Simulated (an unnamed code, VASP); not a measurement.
# AlRh (Al-Rh stack, (111) layers) in two plane-wave programs, part 2 of 2

Aim: how closely do two programs agree when they are given the same cell, functional and k mesh? Of the first pair: The structure shown is the start of the unnamed-code relaxation below; VASP solves that cell, so the two are compared at the walk's first step.

VASP 6.6.1 and the unnamed code.

So far. Step 4 (Comparison): The forces differ by 5.7 meV/Å r.m.s., which is 0.9 % of the r.m.s. force of 0.623 eV/Å (both taken over all components). Where the cell holds vacuum, a pressure given here is an average over it and none of the material. Step 5 (unnamed code: relaxation, PBEsol): This is the run of step 2 again, met here at its other cell.

## Step 6: VASP: single point, PBEsol, relaxed cell, pair 2

Level of this step: PBEsol; plane waves and PAW (Al, Rh_pv) (VASP).

The same cell, functional, mesh and smearing now go to VASP, with its own data sets.

INCAR reads:

```
SYSTEM = AlRh
PREC = Accurate
ENCUT = 400
EDIFF = 1E-06
NELM = 120
ISMEAR = 0
SIGMA = 0.1
LREAL = .FALSE.
ALGO = Normal
GGA = PS
NBANDS = 15
LASPH = .TRUE.
LORBIT = 11
LWAVE = .FALSE.
LCHARG = .FALSE.
ISIF = 2
LDIPOL = .TRUE.
IDIPOL = 3
DIPOL = 0.5 0.5 0.234
LVHAR = .TRUE.
GGA_COMPAT = .FALSE.
NELMDL = -8
KPAR = 2
```

POSCAR reads:

```
AlRh
1.0
    2.7178715063     -0.0000029199      0.0000000000
   -1.3589332244      2.3537472286      0.0000000000
    0.0000000000      0.0000000000     28.1878614963
Al Rh
1 1
Direct
    0.0000000000      0.0000000000      0.2000276239
    0.3333333333      0.6666666667      0.2680437124
```

KPOINTS reads:

```
Automatic mesh
0
Gamma
9 9 1
0 0 0
```

The projector-augmented-wave data sets are Al and Rh_pv (PBE family, release 64).

Launch:

```
$ mpirun -np 2 vasp_std
```

Some long numbers in the logs are rounded to 6 decimals here.

Log:

```text
[banner, memory and clock lines left out]
running    2 mpi-ranks, on    1 nodes
[...]
[... a notice as in an earlier step ...]

 LDA part: xc-table for (Slater+PW92), standard interpolation
 POSCAR, INCAR and KPOINTS ok, starting setup
[...]
entering main loop
       N       E                     dE             d eps       ncg     rms          rms(c)
DAV:   1     0.699985347152E+02    0.69999E+02   -0.88516E+03   480   0.734E+02
DAV:   2    -0.106446671982E+02   -0.80643E+02   -0.77524E+02   480   0.197E+02
DAV:   3    -0.127392175141E+02   -0.20946E+01   -0.20786E+01   465   0.317E+01
DAV:   4    -0.127682307109E+02   -0.29013E-01   -0.29010E-01   548   0.404E+00
[...]
DAV:  24    -0.116872297338E+02   -0.76091E-05   -0.25786E-07   357   0.216E-03    0.427E-04
DAV:  25    -0.116872327987E+02   -0.30649E-05   -0.88740E-08   341   0.154E-03    0.455E-04
DAV:  26    -0.116872336207E+02   -0.82197E-06   -0.21296E-08   369   0.837E-04
   1 F= -.11687234E+02 E0= -.11680425E+02  d E =-.136169E-01
```

From OUTCAR (step 6):

```text
  Total       -0.0836730     -0.0836730     -0.0529563     -0.0000000      0.0000000      0.0000000
  in kB       -0.7434394     -0.7434394     -0.4705193     -0.0000000      0.0000000      0.0000000
  external PRESSURE =      -0.6524660 kB  Pullay stress =       0.0000000 kB

 POSITION                                       TOTAL-FORCE (eV/Angst)
 -----------------------------------------------------------------------------------
      0.00000      0.00000      5.63835        -0.000000      0.000000     -0.029997
      0.00000      1.56916      7.55558         0.000000      0.000000      0.029997
 -----------------------------------------------------------------------------------
    total drift:                                0.000000     -0.000000     -0.000097

  FREE ENERGIE OF THE ION-ELECTRON SYSTEM (eV)
  ---------------------------------------------------
  free  energy   TOTEN  =       -11.6872336207 eV

  energy  without entropy=      -11.6736167303  energy(sigma->0) =      -11.68042518

[... 1 part as in an earlier step ...]

[... 2 further parts left out ...]
[key lines of the parts left out:]
E-fermi :  -2.4169
```

The run ends at a pressure of -0.07 GPa, with forces up to 0.030 eV/Å.

## Step 7: Side by side

What differs besides the data sets and the points named for the pairs above, as far as they apply: the data sets hold 20 valence electrons in the unnamed code (on its PAW soft_1 files) and 18 in VASP. Total energies have different zeros and are not compared.

The largest component of a force difference here is 27 meV/Å. Where the cell holds vacuum, a pressure given here is an average over it and none of the material.

## Step 8: Further runs

Further runs change the set-up of one program: the unnamed code's method, potentials or start, or VASP's data sets, cutoff or form of LDA. The table gives that difference for each run.

```
                                                           run  r.m.s. force difference (meV/Å)
                                                      as above                               16
VASP with the data sets Al and Rh_sv_GW and a cutoff of 460 eV                               11
```

## Step 9: unnamed code: relaxation, PBEsol

The two programs are compared at the cell with which this relaxation starts, whose forces are those of its first step.

The structure compared here is the start of the unnamed-code relaxation; VASP solves that cell, so the two are compared at the walk's first step.

input.yaml reads:

```yaml
crystal:
  lattice:
    - [2.7178715063, -2.9199e-06, 0.0]
    - [-1.3589332244, 2.3537472286, 0.0]
    - [0.0, 0.0, 28.1878614963]
  atoms:
    - { symbol: Al, position: [0.0, 0.0, 0.2000276239] }
    - { symbol: Rh, position: [0.3333333333, 0.6666666667, 0.2680437124] }
  periodic: [true, true, false]
kpoints:
  mp_grid: { grid: [12, 12, 1] }
hamiltonian:
  xc: pbesol
  pseudopotentials: { kind: paw, paw: { folder: soft_1 }, xc_functional: pbe }
scf:
  occupations: { method: gaussian, width: 0.1 }
output:
  forces: true
  stress: true
  eigenvalues: true
relax:
  adjacent_minimum: "off"
  f_tol: 0.005
  max_steps: 80
  cell: { stress_2d_tol: 0.02 }
```

Launch:

```
$ dft run input.yaml --threads 4 --pin off --max-ram 12288MiB --backend cpu --events-out ev --progress --plain --runs-dir out
```

Log:

```text
[...]
Crystal: 2 atoms, lattice volume = 180.323 Å³
Basis set: ecut = 420 eV, 3545 PW (Γ), exchange–correlation on 40×40×384 points (8 copies of the dense FFT grid, shifted against one another)
Bands: 14, of which v1, the nominal top of the filled ones, is band 10 counted from 1 (9 counted from 0)
Symmetry: 6 space group operations
[...]
k-points: 19 of 144 (time reversal used)
[...]
k-point 18: bands = [... 6 lower, -7.6168, -7.1931, -7.1684, -4.0319, -3.6467, -2.2800, 1.6607, 2.2881]
--- Relaxed structure (5 steps of the walk, 5 accepted, 1 SCFs on fresh bases) ---
[...]
cell:  # Å, volume = 178.9285 Å³
    - [2.707344, -2.9086138698077795e-6, 0]
    - [-1.353669, 2.344630, 0]
    - [0, 0, 28.1878614963]
  atoms:
    - { symbol: Al, position: [0, -2.775557561562892e-17, 0.199644] }
    - { symbol: Rh, position: [0.333333, 0.666667, 0.268427] }
[key lines of the parts left out:]
SCF converged after 7 iterations
Free energy (F): -6862.818417 eV
Fermi energy:    -4.850285 eV
P = ½ c Tr σ = 0.0030 N/m
```

It took 10 s on 4 threads of Arm Neoverse V1, shared host; peak memory 0.45 GiB.

## Step 10: VASP: single point, PBEsol, start cell, pair 3

The same cell, functional, mesh and smearing now go to VASP, with its own data sets.

INCAR is that of step 6.

POSCAR reads:

```
AlRh
1.0
    2.7178720000     -0.0000030000      0.0000000000
   -1.3589330000      2.3537470000      0.0000000000
    0.0000000000      0.0000000000     28.1878610000
Al Rh
1 1
Direct
    0.0000000000      0.0000000000      0.2000276289
    0.3333334041      0.6666668083      0.2680437157
```

KPOINTS reads:

```
Automatic mesh
0
Gamma
12 12 1
0 0 0
```

Launch:

```
$ mpirun -np 2 vasp_std
```

Log:

```text
[... set-up lines as in an earlier step ...]
 entering main loop
       N       E                     dE             d eps       ncg     rms          rms(c)
DAV:   1     0.699691160727E+02    0.69969E+02   -0.88075E+03   762   0.736E+02
DAV:   2    -0.104861045689E+02   -0.80455E+02   -0.77359E+02   732   0.197E+02
DAV:   3    -0.127533606089E+02   -0.22673E+01   -0.22416E+01   731   0.331E+01
DAV:   4    -0.127854310071E+02   -0.32070E-01   -0.32056E-01   879   0.423E+00
[...]
DAV:  24    -0.117105371650E+02   -0.72111E-05   -0.17198E-07   558   0.184E-03    0.723E-04
DAV:  25    -0.117105417233E+02   -0.45583E-05   -0.19443E-07   524   0.251E-03    0.419E-04
DAV:  26    -0.117105425523E+02   -0.82906E-06   -0.19465E-08   600   0.800E-04
   1 F= -.11710543E+02 E0= -.11705137E+02  d E =-.108119E-01
```

OUTCAR, selected parts (step 10):

```text
  Total       -0.1942282     -0.1942281      0.1340702     -0.0000000     -0.0000000     -0.0000000
  in kB       -1.7257276     -1.7257266      1.1912209     -0.0000003     -0.0000000     -0.0000000
  external PRESSURE =      -0.7534111 kB  Pullay stress =       0.0000000 kB

 POSITION                                       TOTAL-FORCE (eV/Angst)
 -----------------------------------------------------------------------------------
      0.00000      0.00000      5.63835        -0.000000     -0.000000     -0.127703
      0.00000      1.56916      7.55558         0.000000      0.000000      0.127703
 -----------------------------------------------------------------------------------
    total drift:                                0.000002     -0.000349     -0.000101

  FREE ENERGIE OF THE ION-ELECTRON SYSTEM (eV)
  ---------------------------------------------------
  free  energy   TOTEN  =       -11.7105425523 eV

  energy  without entropy=      -11.6997306693  energy(sigma->0) =      -11.70513661

[... 3 further parts left out ...]
[key lines of the parts left out:]
E-fermi :  -2.4584
```

The run ends at a pressure of -0.08 GPa, with forces up to 0.13 eV/Å.

## Step 11: Side by side

What differs besides the data sets and the points named for the pairs above, as far as they apply: the data sets hold 20 valence electrons in the unnamed code (on its PAW soft_1 files) and 18 in VASP. Total energies have different zeros and are not compared.

Forces (eV/Å; atoms numbered as in POSCAR):

```
atom       unnamed x, y, z          VASP x, y, z
 Al1  0.000, 0.000, -0.101  0.000, 0.000, -0.128
 Rh2   0.000, 0.000, 0.101   0.000, 0.000, 0.128
```

The forces differ by 15 meV/Å r.m.s., which is 20.8 % of the r.m.s. force of 0.074 eV/Å (both taken over all components). Where the cell holds vacuum, a pressure given here is an average over it and none of the material.

## Step 12: Outcome

| Property | Result |
| --- | --- |
| r.m.s. force difference (single point, PBEsol, start cell, pair 1) | 0.91 % of the r.m.s. force |
| r.m.s. force difference (single point, PBEsol, relaxed cell, pair 2) | 16 meV/Å |
| r.m.s. force difference (single point, PBEsol, start cell, pair 3) | 15 meV/Å |

The r.m.s. force difference is 16 meV/Å (single point, PBEsol, relaxed cell, pair 2), beyond the 12 meV/Å picked in this series as the mark of a large difference. The data sets hold unlike numbers of valence electrons (20 in the unnamed code and 18 in VASP), so part of the differences may come from the potentials. Single point, PBEsol, relaxed cell, pair 2, VASP with the data sets Al and Rh_sv_GW and a cutoff of 460 eV: r.m.s. force difference goes from 16 to 11 meV/Å. What causes the difference of the single point, PBEsol, start cell, pair 3 pair stays open here. 4 further pairs of this series are not shown here. Such differences can come from data sets, numerical settings and the points named under the comparisons, not from the functional's error against experiment.

[Lines on the potential files, build, host, timing and source positions are cut from VASP's logs without a mark.]

[Logs are printed without paths, hosts, clocks, repeated set-up lines and the standing remarks that a program may print on its own settings, such as how far it seeks lower states.]

[Hosts, paths, dates, database ids (printed as entryN), source tags and the programs' standing remarks are cut or masked in the printed files.]

[VASP runs that did not converge can be left out without a line of their own.]
